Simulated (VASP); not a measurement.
# From one sheet to two: 1T-TiTe2 monolayer, part 5 of 9

What are the lattice, gap and band positions of 1T-TiTe2 monolayer, and what does a second sheet change?

VASP 6.6.1, plane waves and PAW; the level of theory is named at each step.

So far. Step 6 (The slab in a field, field 0.1): Energy at zero smearing: -65.43396 eV.

### 7. With spin-orbit coupling

This step: r2SCAN with rVV10, spin-orbit coupling, no spin polarisation; plane waves and PAW (Ti, Te) (VASP 6.6.1).

For heavy elements spin-orbit coupling shifts the highest filled levels.

Input file INCAR:

```
SYSTEM = TiTe2
PREC = Normal
ENCUT = 350
EDIFF = 1E-06
NELM = 120
ISMEAR = 0
SIGMA = 0.03
LREAL = .FALSE.
ALGO = Normal
METAGGA = R2SCAN
LUSE_VDW = .TRUE.
IVDW_NL = 2
BPARAM = 11.95
CPARAM = 0.0093
LASPH = .TRUE.
LNONCOLLINEAR = .TRUE.
MAGMOM = 0 0 0 0 0 0 0 0 0
NBANDS = 28
GGA_COMPAT = .FALSE.
LSORBIT = .TRUE.
LMAXMIX = 4
LWAVE = .FALSE.
LCHARG = .FALSE.
KPAR = 4
IDIPOL = 3
LDIPOL = .TRUE.
DIPOL = 0.5 0.5 0.5
```

Input file POSCAR:

```
TiTe2
1.0
    3.7482642872      0.0000000000      0.0000000000
   -1.8741321436      3.2460920928      0.0000000000
    0.0000000000      0.0000000000     22.0000000000
Ti Te
1 2
Direct
    0.0000000000      0.0000000000      0.5000000000
    0.3333333333      0.6666666667      0.4218579176
    0.6666666667      0.3333333333      0.5781420824
```

Input file KPOINTS:

```
Automatic mesh
0
Gamma
9 9 1
0 0 0
```

Input file KPOINTS_OPT:

```
Line mode
14
Line-mode
Reciprocal
  0.00000000   0.00000000   0.00000000 GAMMA
  0.50000000   0.00000000   0.00000000 M

  0.50000000   0.00000000   0.00000000 M
  0.33333333   0.33333333   0.00000000 K

  0.33333333   0.33333333   0.00000000 K
  0.00000000   0.00000000   0.00000000 GAMMA
```

Potentials, in the order of the species: Ti and Te (PBE family, release 64).

Command:

```sh
$ mpirun -np 4 vasp_ncl
```

Log:

```text
[... set-up lines as in an earlier step ...]
 entering main loop
       N       E                     dE             d eps       ncg     rms          rms(c)
Total rVV10 correction in eV:      0.6240180    26.1787018
Total rVV10 correction in eV:      0.6240180    26.1787018
Total rVV10 correction in eV:      0.6240180    26.1787018
Total rVV10 correction in eV:      0.6240180    26.1787018
DAV:   1     0.420159846783E+02    0.42016E+02   -0.37183E+03   672   0.588E+02
DAV:   2    -0.572451478563E+02   -0.99261E+02   -0.93975E+02   908   0.147E+02
DAV:   3    -0.692176352265E+02   -0.11972E+02   -0.11698E+02   872   0.557E+01
DAV:   4    -0.696897752673E+02   -0.47214E+00   -0.47105E+00   944   0.126E+01
DAV:   5    -0.697003254250E+02   -0.10550E-01   -0.10547E-01   968   0.218E+00    0.144E+01
Total rVV10 correction in eV:      0.6215140    26.1793658
Total rVV10 correction in eV:      0.6215140    26.1793658
Total rVV10 correction in eV:      0.6215140    26.1793658
Total rVV10 correction in eV:      0.6215140    26.1793658
DAV:   6    -0.672847647641E+02    0.24156E+01   -0.80835E+00   848   0.335E+01    0.127E+01
Total rVV10 correction in eV:      0.6191197    26.1831929
Total rVV10 correction in eV:      0.6191197    26.1831929
Total rVV10 correction in eV:      0.6191197    26.1831929
Total rVV10 correction in eV:      0.6191197    26.1831929
DAV:   7    -0.664141756201E+02    0.87059E+00   -0.11057E+01   796   0.501E+01    0.101E+01
Total rVV10 correction in eV:      0.6166461    26.1811370
Total rVV10 correction in eV:      0.6166461    26.1811370
Total rVV10 correction in eV:      0.6166461    26.1811370
Total rVV10 correction in eV:      0.6166461    26.1811370
DAV:   8    -0.658990246191E+02    0.51515E+00   -0.16446E+00   744   0.919E+00    0.485E+00
Total rVV10 correction in eV:      0.6156956    26.1815509
Total rVV10 correction in eV:      0.6156956    26.1815509
Total rVV10 correction in eV:      0.6156956    26.1815509
Total rVV10 correction in eV:      0.6156956    26.1815509
DAV:   9    -0.656202069739E+02    0.27882E+00   -0.45540E-01   796   0.933E+00    0.152E+00
Total rVV10 correction in eV:      0.6161437    26.1817790
Total rVV10 correction in eV:      0.6161437    26.1817790
Total rVV10 correction in eV:      0.6161437    26.1817790
Total rVV10 correction in eV:      0.6161437    26.1817790
DAV:  10    -0.656256469569E+02   -0.54400E-02   -0.65481E-02   744   0.323E+00    0.657E-01
Total rVV10 correction in eV:      0.6166749    26.1818959
Total rVV10 correction in eV:      0.6166749    26.1818959
Total rVV10 correction in eV:      0.6166749    26.1818959
Total rVV10 correction in eV:      0.6166749    26.1818959
DAV:  11    -0.656253969939E+02    0.24996E-03   -0.87084E-03   744   0.859E-01    0.472E-01
Total rVV10 correction in eV:      0.6178705    26.1817229
Total rVV10 correction in eV:      0.6178705    26.1817229
[...]
Total rVV10 correction in eV:      0.6222167    26.1787159
Total rVV10 correction in eV:      0.6222167    26.1787159
Total rVV10 correction in eV:      0.6222167    26.1787159
Total rVV10 correction in eV:      0.6222167    26.1787159
DAV: 120    -0.656287929870E+02    0.20736E-05   -0.46240E-05   672   0.853E-02
 -----------------------------------------------------------------------------
|                                                                             |
|           W    W    AA    RRRRR   N    N  II  N    N   GGGG   !!!           |
|           W    W   A  A   R    R  NN   N  II  NN   N  G    G  !!!           |
|           W    W  A    A  R    R  N N  N  II  N N  N  G       !!!           |
|           W WW W  AAAAAA  RRRRR   N  N N  II  N  N N  G  GGG   !            |
|           WW  WW  A    A  R   R   N   NN  II  N   NN  G    G                |
|           W    W  A    A  R    R  N    N  II  N    N   GGGG   !!!           |
|                                                                             |
|     The electronic self-consistency was not achieved in the given           |
|     number of steps (NELM). The forces and other quantities evaluated       |
|     might not be reliable so examine the results carefully. If you find     |
|     spurious results, we suggest increasing NELM, if you were close to      |
|     convergence or switching to a different ALGO or adjusting the           |
|     density mixing parameters otherwise.                                    |
|                                                                             |
 -----------------------------------------------------------------------------

Total rVV10 correction in eV:      0.6222184    26.1786989
Total rVV10 correction in eV:      0.6222184    26.1786989
Total rVV10 correction in eV:      0.6222184    26.1786989
Total rVV10 correction in eV:      0.6222184    26.1786989
Total rVV10 correction in eV:      0.6222165    26.1787168
Total rVV10 correction in eV:      0.6222165    26.1787168
Total rVV10 correction in eV:      0.6222165    26.1787168
Total rVV10 correction in eV:      0.6222165    26.1787168
   1 F= -.65628793E+02 E0= -.65628108E+02  d E =-.136989E-02  mag=    -0.0000    -0.0000     0.0000
 Start KPOINTS_OPT (optional k-point list driver)
k-point batch [1-12\42]
       N       E                     dE             ncg
DAV:   1    -0.146588027466E+03   -0.18603E+04      680
DAV:   2    -0.108515802094E+04   -0.93857E+03      816
DAV:   3    -0.120100860695E+04   -0.11585E+03      864
DAV:   4    -0.120732944345E+04   -0.63208E+01      912
DAV:   5    -0.120747335449E+04   -0.14391E+00      876
DAV:   6    -0.120747691179E+04   -0.35573E-02      888
DAV:   7    -0.120747702585E+04   -0.11406E-03      904
DAV:   8    -0.120747702984E+04   -0.39897E-05      780
DAV:   9    -0.120747703000E+04   -0.15664E-06      508
[...]
k-point batch [37-42\42]
       N       E                     dE             ncg
DAV:   1     0.189101417428E+04   -0.32018E+03      336
DAV:   2     0.145125124075E+04   -0.43976E+03      392
DAV:   3     0.139259579127E+04   -0.58655E+02      464
DAV:   4     0.138928403921E+04   -0.33118E+01      424
DAV:   5     0.138920157235E+04   -0.82467E-01      492
DAV:   6     0.138919925132E+04   -0.23210E-02      440
DAV:   7     0.138919917274E+04   -0.78578E-04      448
DAV:   8     0.138919916975E+04   -0.29947E-05      452
DAV:   9     0.138919916964E+04   -0.10378E-06      296
```

Run time: 30 min. Hardware: 4 MPI ranks of Intel Xeon Platinum 8259CL at 2.50GHz (Skylake/Cascade Lake), shared host; peak memory 2.6 GiB.

Parts of OUTCAR (step 7):

```text
 k-point     1 :       0.0000    0.0000    0.0000
  band No.  band energies     occupation
    ...
      8      -3.7042      1.00000
      9      -3.4557      1.00000
     10      -3.4557      1.00000
     11      -3.4524      1.00000
     12      -3.4524      1.00000
     13      -1.4089      0.00000
     14      -1.4089      0.00000
     15      -1.4060      0.00000
     16      -1.4060      0.00000
     17      -1.1812      0.00000
    ...

  Total        0.0522666      0.0522666      0.0146360      0.0000000      0.0000000      0.0000000
  in kB        0.3128392      0.3128392      0.0876031      0.0000000      0.0000000      0.0000000
  external PRESSURE =       0.2377605 kB  Pullay stress =       0.0000000 kB

 POSITION                                       TOTAL-FORCE (eV/Angst)
 -----------------------------------------------------------------------------------
      0.00000      0.00000     11.00000        -0.000000      0.000000      0.000000
     -0.00000      2.16406      9.28087         0.000000     -0.000000     -0.009858
      1.87413      1.08203     12.71913        -0.000000      0.000000      0.009858
 -----------------------------------------------------------------------------------
    total drift:                                0.000000      0.000000     -0.000000

  FREE ENERGIE OF THE ION-ELECTRON SYSTEM (eV)
  ---------------------------------------------------
  free  energy   TOTEN  =       -65.6287929870 eV

  energy  without entropy=      -65.6274230941  energy(sigma->0) =      -65.62810804

 vacuum level on the upper side and lower side of the slab         3.150         3.150

 Spin-Orbit-Coupling matrix elements
 Ion:    1  E_soc:     -0.0051866
 Ion:    2  E_soc:     -0.1950997
 Ion:    3  E_soc:     -0.1950997

[... 8 parts as in an earlier step ...]

[... 11 further parts left out ...]
[key lines of the parts left out:]
E-fermi :  -1.7867
```

The electronic loop did not meet EDIFF within NELM cycles, so this run is left out of the comparison.

### Mending the failed run

The band run in step 7 didn't reach self-consistency in the 120 steps that NELM allowed.

VASP says so:

```text
 -----------------------------------------------------------------------------
|                                                                             |
|           W    W    AA    RRRRR   N    N  II  N    N   GGGG   !!!           |
|           W    W   A  A   R    R  NN   N  II  NN   N  G    G  !!!           |
|           W    W  A    A  R    R  N N  N  II  N N  N  G       !!!           |
|           W WW W  AAAAAA  RRRRR   N  N N  II  N  N N  G  GGG   !            |
|           WW  WW  A    A  R   R   N   NN  II  N   NN  G    G                |
|           W    W  A    A  R    R  N    N  II  N    N   GGGG   !!!           |
|                                                                             |
|     The electronic self-consistency was not achieved in the given           |
|     number of steps (NELM). The forces and other quantities evaluated       |
|     might not be reliable so examine the results carefully. If you find     |
|     spurious results, we suggest increasing NELM, if you were close to      |
|     convergence or switching to a different ALGO or adjusting the           |
|     density mixing parameters otherwise.                                    |
|                                                                             |
 -----------------------------------------------------------------------------
```

The first run and the new tries:

| run | outcome | wall time |
| --- | --- | --- |
| first run | not converged after 120 cycles | 30 min |
| the same settings | not converged after 120 cycles | 7.1 min |
| more electronic steps | converged after 345 cycles | 21 min |

The first run was on 4 MPI ranks of Intel Xeon Platinum 8259CL at 2.50GHz (Skylake/Cascade Lake), shared host. The new runs used another build of VASP 6.6.1, on 16 MPI ranks of AMD EPYC (Zen 4) in a virtual machine, shared host. The input that worked differs from the first in these lines:

```diff
-NELM = 120
+NELM = 400
```

Started by `mpirun -np 16 vasp_ncl`, it ends with:

```text
DAV: 345    -0.656291545275E+02    0.75909E-06   -0.21094E-06   624   0.169E-02
Total rVV10 correction in eV:      0.6222130    26.1786989
Total rVV10 correction in eV:      0.6222130    26.1786989
Total rVV10 correction in eV:      0.6222130    26.1786989
Total rVV10 correction in eV:      0.6222130    26.1786989
Total rVV10 correction in eV:      0.6222241    26.1787447
Total rVV10 correction in eV:      0.6222241    26.1787447
Total rVV10 correction in eV:      0.6222241    26.1787447
Total rVV10 correction in eV:      0.6222241    26.1787447
   1 F= -.65629155E+02 E0= -.65628470E+02  d E =-.136998E-02  mag=    -0.0000     0.0000    -0.0000
```

Among its results: energy -65.6285 eV; no gap. A cycle that is hard to converge can have several self-consistent states close together, and this doesn't show that it found the lowest.

(Continued in part 6 of 9.)

[Lines on the potential files, build, host, timing and source positions are cut from VASP's logs without a mark.]

[Logs are printed without paths, hosts, clocks, repeated set-up lines and the standing remarks that a program may print on its own settings, such as how far it seeks lower states.]

[Hosts, paths, dates, database ids (printed as entryN), source tags and the programs' standing remarks are cut or masked in the printed files.]

[Runs that stopped without an error message from VASP are left out.]
